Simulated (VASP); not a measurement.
# ZrS (Fm-3m) in VASP: vibrations by perturbation theory with PBEsol

Aim: the vibrations by perturbation theory of ZrS with PBEsol.

Everything below comes from runs of VASP 6.6.1. Logs are shortened: lines on timing, memory, paths and dates and some standing lists are left out, and cuts for length are marked.

**1. The cell of the first run**

Symmetry: Fm-3m, No. 225, cubic system. Conventional cell: a = 5.164 Å, b = 5.164 Å, c = 5.164 Å, α = 90.00°, β = 90.00°, γ = 90.00°. Zr (site symmetry m-3m) has 6 S at 2.58 Å within 3.4 Å. Within 3.4 Å of S (site symmetry m-3m) lie 6 Zr at 2.58 Å.

**2. Vibrations by perturbation theory, PBEsol**

INCAR

```
PREC = Accurate
ENCUT = 520
EDIFF = 1E-8
ISMEAR = 0
SIGMA = 0.15
LREAL = False
LASPH = True
NELM = 100
ALGO = Normal
ISIF = 2
LWAVE = False
LCHARG = False
GGA = PS
IBRION = 8
NSW = 1
```

KPOINTS

```
Automatic mesh
0
Gamma
  12 12 12
```

POSCAR

```
ZrS
1.0
    0.0000000000      2.5822291520      2.5822291520
    2.5822291520      0.0000000000      2.5822291520
    2.5822291520      2.5822291520      0.0000000000
Zr S
1 1
Direct
    0.5000000000      0.5000000000      0.5000000000
    0.0000000000      0.0000000000      0.0000000000
```

Potentials or basis: VASP PAW PBE potentials, release 64 (Zr_sv, S).

The run is started by

```
$ cat potpaw_PBE.64/Zr_sv/POTCAR potpaw_PBE.64/S/POTCAR > POTCAR
$ mpirun -np 1 vasp_std > vasp.out
```

OUTCAR:

```text
PREC = Accurate
   ENCUT = 520
   EDIFF = 1E-8
   ISMEAR = 0
   LREAL = False
   LASPH = True
   NELM = 100
   ISIF = 2
   GGA = PS
   IBRION = 8
   NSW = 1

 ion  position               nearest neighbor table
   1  0.500  0.500  0.500-   2 2.58   2 2.58   2 2.58   2 2.58   2 2.58   2 2.58
   2  0.000  0.000  0.000-   1 2.58   1 2.58   1 2.58   1 2.58   1 2.58   1 2.58

  LATTYP: Found a face centered cubic cell.
 ALAT       =     5.1644583040

  Lattice vectors:

 A1 = (   0.0000000000,   2.5822291520,   2.5822291520)
 A2 = (   2.5822291520,   0.0000000000,   2.5822291520)
 A3 = (   2.5822291520,   2.5822291520,   0.0000000000)

Analysis of symmetry for initial positions (statically):
=====================================================================
 Subroutine PRICEL returns:
 Original cell was already a primitive cell.

 Routine SETGRP: Setting up the symmetry group for a
 face centered cubic supercell.

 Subroutine GETGRP returns: Found 48 space group operations
 (whereof 48 operations were pure point group operations)
 out of a pool of 48 trial point group operations.

The static configuration has the point symmetry O_h .

Analysis of symmetry for dynamics (positions and initial velocities):
=====================================================================
 Subroutine PRICEL returns:
 Original cell was already a primitive cell.

 Routine SETGRP: Setting up the symmetry group for a
 face centered cubic supercell.

 Subroutine GETGRP returns: Found 48 space group operations
 (whereof 48 operations were pure point group operations)
 out of a pool of 48 trial point group operations.

The dynamic configuration has the point symmetry O_h .

 Subroutine INISYM returns: Found 48 space group operations
 (whereof 48 operations are pure point group operations),
 and found     1 'primitive' translations

----------------------------------------------------------------------------------------

                                     Primitive cell

[... 542 lines left out ...]

 VOLUME and BASIS-vectors are now :
 -----------------------------------------------------------------------------
  energy-cutoff  :      520.00
  volume of cell :       34.44
      direct lattice vectors                 reciprocal lattice vectors
     0.000000000  2.582229152  2.582229152    -0.193631150  0.193631150  0.193631150
     2.582229152  0.000000000  2.582229152     0.193631150 -0.193631150  0.193631150
     2.582229152  2.582229152  0.000000000     0.193631150  0.193631150 -0.193631150

 POSITION                                       TOTAL-FORCE (eV/Angst)
 -----------------------------------------------------------------------------------
      2.58223      2.58223      2.58223         0.000000      0.000000      0.000000
      0.00000      0.00000      0.00000         0.000000      0.000000      0.000000
 -----------------------------------------------------------------------------------
    total drift:                                0.000000      0.000000      0.000000

  FREE ENERGIE OF THE ION-ELECTRON SYSTEM (eV)
  ---------------------------------------------------
  free  energy   TOTEN  =       -16.5167118964 eV

  energy  without entropy=      -16.5012186321  energy(sigma->0) =      -16.50896526

[... ionic steps 2 to 3 ...]

--------------------------------------- Ionic step        4  -------------------------------------------

------------------------ aborting loop because EDIFF is reached ----------------------------------------

[... ionic steps 5 to 6 ...]

--------------------------------------- Ionic step        7  -------------------------------------------

 Free energy of the ion-electron system (eV)
  ---------------------------------------------------
  ---------------------------------------------------
  free energy    TOTEN  =        -0.10602252 eV

  energy without entropy =       -0.10602252

------------------------ aborting loop because EDIFF is reached ----------------------------------------

 INTERNAL STRAIN TENSOR  FOR ION    2  DIRECTION 1   (eV/Angst):
 -----------------------------------------------------------------------------
    -0.00514  0.00000  0.00000
     0.00000  0.00316  0.00000
     0.00000  0.00000  0.00316

 INTERNAL STRAIN TENSOR FOR ION    2 for displacements in x,y,z  (eV/Angst):
          X           Y           Z          XY          YZ          ZX
  --------------------------------------------------------------------------------
  x     0.00000     0.00000     0.00000     0.00000     0.00000     0.00000
  y     0.00000     0.00000     0.00000     0.00000     0.00000     0.00000
  z     0.00000     0.00000     0.00000     0.00000     0.00000     0.00000

 SECOND DERIVATIVES (NOT SYMMETRIZED)
 ------------------------------------
               1X          1Y          1Z          2X          2Y          2Z
  1X    -5.932897    0.000000    0.000000    5.932897    0.000000    0.000000
  1Y     0.000000   -5.932897    0.000000    0.000000    5.932897    0.000000
  1Z     0.000000    0.000000   -5.932897    0.000000    0.000000    5.932897
  2X     5.824682    0.000000    0.000000   -5.824682    0.000000    0.000000
  2Y     0.000000    5.824682    0.000000    0.000000   -5.824682    0.000000
  2Z     0.000000    0.000000    5.824682    0.000000    0.000000   -5.824682

 Eigenvectors and eigenvalues of the dynamical matrix
 ----------------------------------------------------

   1 f  =    7.764690 THz    48.786985 2PiTHz  259.002175 cm-1    32.112163 meV
             X         Y         Z           dx          dy          dz
      2.582229  2.582229  2.582229     0.000000    0.513470    0.000000
      0.000000  0.000000  0.000000     0.000000   -0.858107    0.000000
[... 21 lines left out ...]
   6 f/i=    0.031489 THz     0.197852 2PiTHz    1.050363 cm-1     0.130228 meV
             X         Y         Z           dx          dy          dz
      2.582229  2.582229  2.582229     0.000000    0.000000    0.858107
      0.000000  0.000000  0.000000     0.000000    0.000000    0.513470

--------------------------------------------------------------------------------------------------------

 ELASTIC MODULI CONTR FROM IONIC RELAXATION (kBar)
 Direction    XX          YY          ZZ          XY          YZ          ZX
 --------------------------------------------------------------------------------
 XX           0.0000      0.0000      0.0000      0.0000      0.0000      0.0000
 YY           0.0000      0.0000      0.0000      0.0000      0.0000      0.0000
 ZZ           0.0000      0.0000      0.0000      0.0000      0.0000      0.0000
 XY           0.0000      0.0000      0.0000      0.0000      0.0000      0.0000
 YZ           0.0000      0.0000      0.0000      0.0000      0.0000      0.0000
 ZX           0.0000      0.0000      0.0000      0.0000      0.0000      0.0000
 --------------------------------------------------------------------------------
```

OSZICAR:

```text
N       E                     dE             d eps       ncg     rms          rms(c)
DAV:   1     0.123999089976E+03    0.12400E+03   -0.96991E+03  1872   0.132E+03
DAV:   2    -0.917643826694E+01   -0.13318E+03   -0.12934E+03  2232   0.337E+02
DAV:   3    -0.172909206114E+02   -0.81145E+01   -0.80220E+01  3578   0.695E+01
[... 53 lines left out ...]
RMM:  17    -0.106022497346E+00   -0.51741E-07   -0.54514E-07  8406   0.407E-05    0.312E-06
RMM:  18    -0.106022559636E+00   -0.62289E-07   -0.13617E-07  8444   0.377E-05    0.104E-05
RMM:  19    -0.106022521017E+00    0.38619E-07   -0.18134E-07  8051   0.274E-05    0.221E-06
RMM:  20    -0.106022519668E+00    0.13488E-08   -0.12806E-07  8910   0.163E-05    0.281E-06
RMM:  21    -0.106022520771E+00   -0.11026E-08   -0.69281E-08  7699   0.120E-05    0.287E-06
 Linear response finished
```

stdout:

```text
POSCAR found type information on POSCAR ZrS
 POSCAR found :  2 types and       2 ions
 scaLAPACK will be used
 -----------------------------------------------------------------------------
|                                                                             |
|                                                                             |
|     You enforced a specific xc type in the INCAR file but a different [...] |
[... 32 lines left out ...]
 Linear response reoptimize wavefunctions to high precision
 Linear response DOF=           2
 Linear response progress:
 first order change of Fermi-energy   0.17750E-04
 force on displaced ion       1 direction 1 :  -5.933   0.000   0.000
 Linear response progress:
 first order change of Fermi-energy   0.24729E-03
 force on displaced ion       2 direction 1 :  -5.825   0.000   0.000
 Linear response finished
```

Wall time 8.2 min (1 thread of Intel Xeon 8259CL, shared host); peak memory 0.31 GiB.

What came out:

| Property | Result |
| --- | --- |
| Highest phonon frequency at Γ, LO-TO splitting left out | 259 cm⁻¹ |

Phonon frequencies in cm⁻¹ (negative: imaginary):
```
              q point           frequencies
(0.000, 0.000, 0.000)  -1 -1 -1 259 259 259
```

Follow-up:

The output of the VASP run above holds a warning:

```
Your highest band is occupied at some k-points! Unless you are
performing a calculation for an insulator or semiconductor, without
unoccupied bands, you have included TOO FEW BANDS!! Please increase
the parameter NBANDS in file INCAR to ensure that the highest band
is unoccupied at all k-points. It is always recommended to include
a few unoccupied bands to accelerate the convergence of
molecular-dynamics runs (even for insulators or semiconductors),
since the presence of unoccupied bands improves wavefunction
prediction and helps to suppress 'band-crossings'.
```

With 13 bands the highest one wasn't always empty. A run without an empty band can't tell whether further states should be occupied, and if they should, its results are off.

The run was repeated with this line in the INCAR, all else as before:

```
NBANDS = 19
```

The warning no longer appears.

|  | first run | second run |
| --- | --- | --- |
| lowest mode of the calculated cell (cm⁻¹) | -1 | 0 |
| highest mode of the calculated cell (cm⁻¹) | 259 | 258 |

A negative frequency stands for an imaginary one. Here the changes are small in absolute terms, which could only be known by checking.

Both runs used VASP 6.6.1, the later one in a build with local bug fixes. The second took 264 s on one core of an Intel Xeon Platinum 8259CL, on a shared host.
